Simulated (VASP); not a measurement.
# MgO (Fm-3m) in VASP: further runs

MgO is run at these levels: LDA; tasks: density of states.

Everything below comes from runs of VASP 6.6.1. Logs are shortened: lines on timing, memory, paths and dates and some standing lists are left out, and cuts for length are marked.

**1. The cell of the first run**

It takes space group Fm-3m (No. 225, cubic). Conventional cell: a = 4.254 Å, b = 4.254 Å, c = 4.254 Å, α = 90.00°, β = 90.00°, γ = 90.00°. Mg (site symmetry m-3m) has 6 O at 2.13 Å within 2.8 Å. O (site symmetry m-3m) has 6 Mg at 2.13 Å within 2.8 Å.

**2. Density of states, LDA**

Input file POSCAR:

```
MgO
1.0
    0.0000000000      2.1268522619      2.1268522619
    2.1268522619      0.0000000000      2.1268522619
    2.1268522619      2.1268522619      0.0000000000
Mg O
1 1
Direct
    0.0000000000      0.0000000000      0.0000000000
    0.5000000000      0.5000000000      0.5000000000
```

Input file INCAR.step1:

```
SYSTEM = MgO
PREC = Accurate
ENCUT = 520
EDIFF = 1E-7
ISMEAR = 0
SIGMA = 0.02
LREAL = .False.
LASPH = .True.
NELM = 60
ALGO = Normal
ISIF = 2
LWAVE = .False.
LCHARG = .True.
NBANDS = 11
```

Input file KPOINTS.step1:

```
regular mesh
0
Gamma
  10 10 10
  0 0 0
```

Input file INCAR.step2:

```
SYSTEM = MgO
PREC = Accurate
ENCUT = 520
EDIFF = 1E-7
ISMEAR = -5
SIGMA = 0.02
LREAL = .False.
LASPH = .True.
NELM = 60
ALGO = Normal
ISIF = 2
LWAVE = .False.
LCHARG = .False.
LORBIT = 10
NBANDS = 11
NEDOS = 1001
ICHARG = 11
```

Input file KPOINTS.step2:

```
regular mesh
0
Gamma
  15 15 15
  0 0 0
```

Potentials or basis: VASP PAW LDA potentials, release 64 (Mg, O).

On the command line:

```bash
cat potpaw_LDA.64/Mg/POTCAR potpaw_LDA.64/O/POTCAR > POTCAR
cp INCAR.step1 INCAR
cp KPOINTS.step1 KPOINTS
mpirun -np 1 vasp_std > vasp.out
cp INCAR.step2 INCAR
cp KPOINTS.step2 KPOINTS
mpirun -np 1 vasp_std > vasp.out
```

OUTCAR:

```text
SYSTEM = MgO
   PREC = Accurate
   ENCUT = 520
   EDIFF = 1E-7
   ISMEAR = -5
   LREAL = .False.
   LASPH = .True.
   NELM = 60
   ISIF = 2
   LORBIT = 10
   ICHARG = 11

 ion  position               nearest neighbor table
   1  0.000  0.000  0.000-   2 2.13   2 2.13   2 2.13   2 2.13   2 2.13   2 2.13
   2  0.500  0.500  0.500-   1 2.13   1 2.13   1 2.13   1 2.13   1 2.13   1 2.13

  LATTYP: Found a face centered cubic cell.
 ALAT       =     4.2537045238

  Lattice vectors:

 A1 = (   0.0000000000,   2.1268522619,   2.1268522619)
 A2 = (   2.1268522619,   0.0000000000,   2.1268522619)
 A3 = (   2.1268522619,   2.1268522619,   0.0000000000)

Analysis of symmetry for initial positions (statically):
=====================================================================
 Subroutine PRICEL returns:
 Original cell was already a primitive cell.

 Routine SETGRP: Setting up the symmetry group for a
 face centered cubic supercell.

 Subroutine GETGRP returns: Found 48 space group operations
 (whereof 48 operations were pure point group operations)
 out of a pool of 48 trial point group operations.

The static configuration has the point symmetry O_h .

Analysis of symmetry for dynamics (positions and initial velocities):
=====================================================================
 Subroutine PRICEL returns:
 Original cell was already a primitive cell.

 Routine SETGRP: Setting up the symmetry group for a
 face centered cubic supercell.

 Subroutine GETGRP returns: Found 48 space group operations
 (whereof 48 operations were pure point group operations)
 out of a pool of 48 trial point group operations.

The dynamic configuration has the point symmetry O_h .

 Subroutine INISYM returns: Found 48 space group operations
 (whereof 48 operations are pure point group operations),
 and found     1 'primitive' translations

----------------------------------------------------------------------------------------

                                     Primitive cell

  volume of cell :      19.2416

  direct lattice vectors                    reciprocal lattice vectors
     0.000000000  2.126852262  2.126852262    -0.235089202  0.235089202  0.235089202
     2.126852262  0.000000000  2.126852262     0.235089202 -0.235089202  0.235089202
     2.126852262  2.126852262  0.000000000     0.235089202  0.235089202 -0.235089202

  length of vectors
     3.007823314  3.007823314  3.007823314     0.407186441  0.407186441  0.407186441

  position of ions in fractional coordinates (direct lattice)
     0.000000000  0.000000000  0.000000000
     0.500000000  0.500000000  0.500000000

  ion indices of the primitive-cell ions
   primitive index   ion index
[... 89 lines left out ...]
   EMIN   =  10.00;   EMAX   =-10.00  energy-range for DOS
   EFERMI =   0.00;   METHOD = LEGACY
   ISMEAR =    -5;   SIGMA  =   0.02  broadening in eV -4-tet -1-fermi 0-gaus
   EFERMI_NEDOS =   21; number of points for ismear=-14 and -15
   IALGO  =     38    algorithm
   IMIX   =      4    mixing-type and parameters
     AMIX     =   0.40;   BMIX     =  1.00
     AMIX_MAG =   1.60;   BMIX_MAG =  1.00
  volume/ion in A,a.u.               =       9.62        64.92
  Fermi-wavevector in a.u.,A,eV,Ry     =   1.221868  2.308995 20.312962  1.492961
  Thomas-Fermi vector in A             =   2.357035
   LORBIT       =     10    0 simple, 1 ext, 2 COOP (PROOUT), +10 PAW based schemes
   GGA     = CA    functional components
   LHFCALC =     F    Hartree Fock is set to
   AEXX    =    0.0000 exact exchange contribution
   IVDW    =     0    specifies the selected vdW correction
   LEPSILON=     F    determine dielectric tensor
   LRPA    =     F    only Hartree local field effects (RPA)
 non-spin polarized calculation
 Fermi weights with tetrahedron method with Bloechl corrections
  energy-cutoff  :      520.00
  volume of cell :       19.24
 maximum number of plane-waves:       534

 number of electron       8.0000004 magnetization

 Free energy of the ion-electron system (eV)
  ---------------------------------------------------
  ext. energy  EPLUGINS =         0.00000000
  ---------------------------------------------------
  free energy    TOTEN  =       -13.39124908 eV

  energy without entropy =      -13.39124908  energy(sigma->0) =      -13.39124908

 E-fermi :   2.6886     XC(G=0): -11.4502

 val. band max:        2.6601892300   @ k =   0.0000   0.0000   0.0000
 cond. band min:       7.0344207855   @ k =   0.0000   0.0000   0.0000
 fundamental gap:      4.3742315555
 Fermi energy:         2.6885740557

 k-point     1 :       0.0000    0.0000    0.0000
  band No.  band energies     occupation
      1     -14.1901      2.00000
      2       2.6602      2.00000
      3       2.6602      2.00000
      4       2.6602      2.00000
      5       7.0344      0.00000
      6      18.0247      0.00000
      7      18.0247      0.00000
      8      18.0247      0.00000
      9      21.9732      0.00000
     10      23.5800      0.00000
     11      23.5800      0.00000
[... 309 lines left out ...]
 k-point    24 :       0.2000    0.1333    0.0000
  band No.  band energies     occupation
      1     -13.7965      2.00000
      2       0.9446      2.00000
      3       2.2744      2.00000
      4       2.2810      2.00000
      5       9.0066      0.00000
      6      14.9954      0.00000
      7      18.6986      0.00000
      8      18.8117      0.00000
      9      19.8843      0.00000
     10      24.1051      0.00000
     11      26.1812      0.00000

 [... further k-points ...]
[... 5 lines left out ...]
  --------------------------------------------------------------------------------------
  -------------------------------------------------------------------------------------
  Total       -1.4147868     -1.4147868     -1.4147868     -0.0000000      0.0000000     -0.0000000
  in kB     -117.8038828   -117.8038828   -117.8038828     -0.0000000      0.0000000     -0.0000000
  external PRESSURE =    -117.8038828 kB  Pullay stress =       0.0000000 kB

 VOLUME and BASIS-vectors are now :
 -----------------------------------------------------------------------------
  energy-cutoff  :      520.00
  volume of cell :       19.24
      direct lattice vectors                 reciprocal lattice vectors
     0.000000000  2.126852262  2.126852262    -0.235089202  0.235089202  0.235089202
     2.126852262  0.000000000  2.126852262     0.235089202 -0.235089202  0.235089202
     2.126852262  2.126852262  0.000000000     0.235089202  0.235089202 -0.235089202

 POSITION                                       TOTAL-FORCE (eV/Angst)
 -----------------------------------------------------------------------------------
      0.00000      0.00000      0.00000        -0.000000     -0.000000      0.000000
      2.12685      2.12685      2.12685         0.000000      0.000000     -0.000000
 -----------------------------------------------------------------------------------
    total drift:                               -0.000000     -0.000000      0.000000

  FREE ENERGIE OF THE ION-ELECTRON SYSTEM (eV)
  ---------------------------------------------------
  free  energy   TOTEN  =       -13.3912490828 eV

  energy  without entropy=      -13.3912490828  energy(sigma->0) =      -13.39124908

 total charge

# of ion       s       p       d       tot
------------------------------------------
    1        0.150   0.179   0.074   0.403
    2        1.530   3.520   0.000   5.049
--------------------------------------------------
tot          1.680   3.698   0.074   5.452
```

It took 18 s on 1 thread of Intel Xeon 8259CL, shared host; peak memory 0.14 GiB.

Results:

```
Valence electrons inside the program's atomic spheres : Mg 0.40; O 5.05
```

Levels at points of the mesh, in eV from the valence-band top:
```csv
k point,band 1,band 2,band 3,band 4,band 5,band 6,band 7,band 8
"(0.00, 0.00, 0.00)",-16.85,0.00,0.00,0.00,4.37,15.36,15.36,15.36
```

**3. Density of states, LDA**

Input file POSCAR:

```
MgO
1.0
    0.0000000000      2.1268522620      2.1268522620
    2.1268522620      0.0000000000      2.1268522620
    2.1268522620      2.1268522620      0.0000000000
Mg O
1 1
Direct
    0.0000000000      0.0000000000      0.0000000000
    0.5000000000      0.5000000000      0.5000000000
```

Input file INCAR.step1:

```
SYSTEM = MgO
PREC = Accurate
ENCUT = 520
EDIFF = 1E-6
ISMEAR = 0
SIGMA = 0.02
LREAL = .False.
LASPH = .True.
NELM = 120
ALGO = Normal
ISIF = 2
LWAVE = .False.
LCHARG = .True.
NBANDS = 15
GGA_COMPAT = .False.
NEDOS = 2001
LORBIT = 11
```

KPOINTS.step1 is that of step 2.

Input file INCAR.step2:

```
SYSTEM = MgO
PREC = Accurate
ENCUT = 520
EDIFF = 1E-6
ISMEAR = -5
SIGMA = 0.02
LREAL = .False.
LASPH = .True.
NELM = 120
ALGO = Normal
ISIF = 2
LWAVE = .False.
LCHARG = .False.
LORBIT = 10
NBANDS = 15
NEDOS = 1001
ICHARG = 11
GGA_COMPAT = .False.
```

KPOINTS.step2 is that of step 2.

Potentials or basis: VASP PAW LDA potentials, release 64 (Mg_sv, O).

On the command line:

```bash
cat potpaw_LDA.64/Mg_sv/POTCAR potpaw_LDA.64/O/POTCAR > POTCAR
cp INCAR.step1 INCAR
cp KPOINTS.step1 KPOINTS
mpirun -np 1 vasp_std > vasp.out
cp INCAR.step2 INCAR
cp KPOINTS.step2 KPOINTS
mpirun -np 1 vasp_std > vasp.out
```

Run time: 21 s. Hardware: 1 thread of AMD EPYC 7R13 (Zen 3), shared host; peak memory 0.11 GiB.

Results (log left out):

```yaml
Valence_electrons_inside_the_program's_atomic_spheres: Mg 8.12; O 5.05
```

Levels at points of the mesh, in eV from the valence-band top:
| k point | band 5 | band 6 | band 7 | band 8 | band 9 | band 10 | band 11 | band 12 |
| --- | --- | --- | --- | --- | --- | --- | --- | --- |
| (0.00, 0.00, 0.00) | -16.84 | 0.00 | 0.00 | 0.00 | 4.40 | 15.36 | 15.36 | 15.36 |

Caveat: the cutoff is under 1.25 times the usual one of these potentials, so pressure, stress and relaxed cells hold a basis-set (Pulay) error.

A closer look at the VASP input:

A setting needs another look in one of the VASP runs behind these results (MgO, LDA, 10×10×10 mesh, Mg_sv). ENCUT = 520 eV leaves little margin over the default cutoff (ENMAX) of the Mg_sv potential. An incomplete basis shows most in the stress, where it acts as a false pressure (Pulay stress), and so also in a relaxed cell. The usual choice for stresses is about 1.3 times the largest ENMAX.

The run was repeated with this line in the INCAR, and nothing else changed:

```
ENCUT = 650
```

|  | first run | second run |
| --- | --- | --- |
| pressure (GPa) | -11.49 | -10.30 |
| gap on the k mesh (eV) | 4.40 | 4.40 |

With the change the pressure rises by 1.19 GPa. As far as this setting goes, the second run's values are the better ones. The other settings and the input cell are as before, and weren't tested.

Both runs used VASP 6.6.1, the later one in a build with local bug fixes that don't change this comparison. The second took 40 s on one core of an Intel Xeon Platinum 8375C, on a shared host.
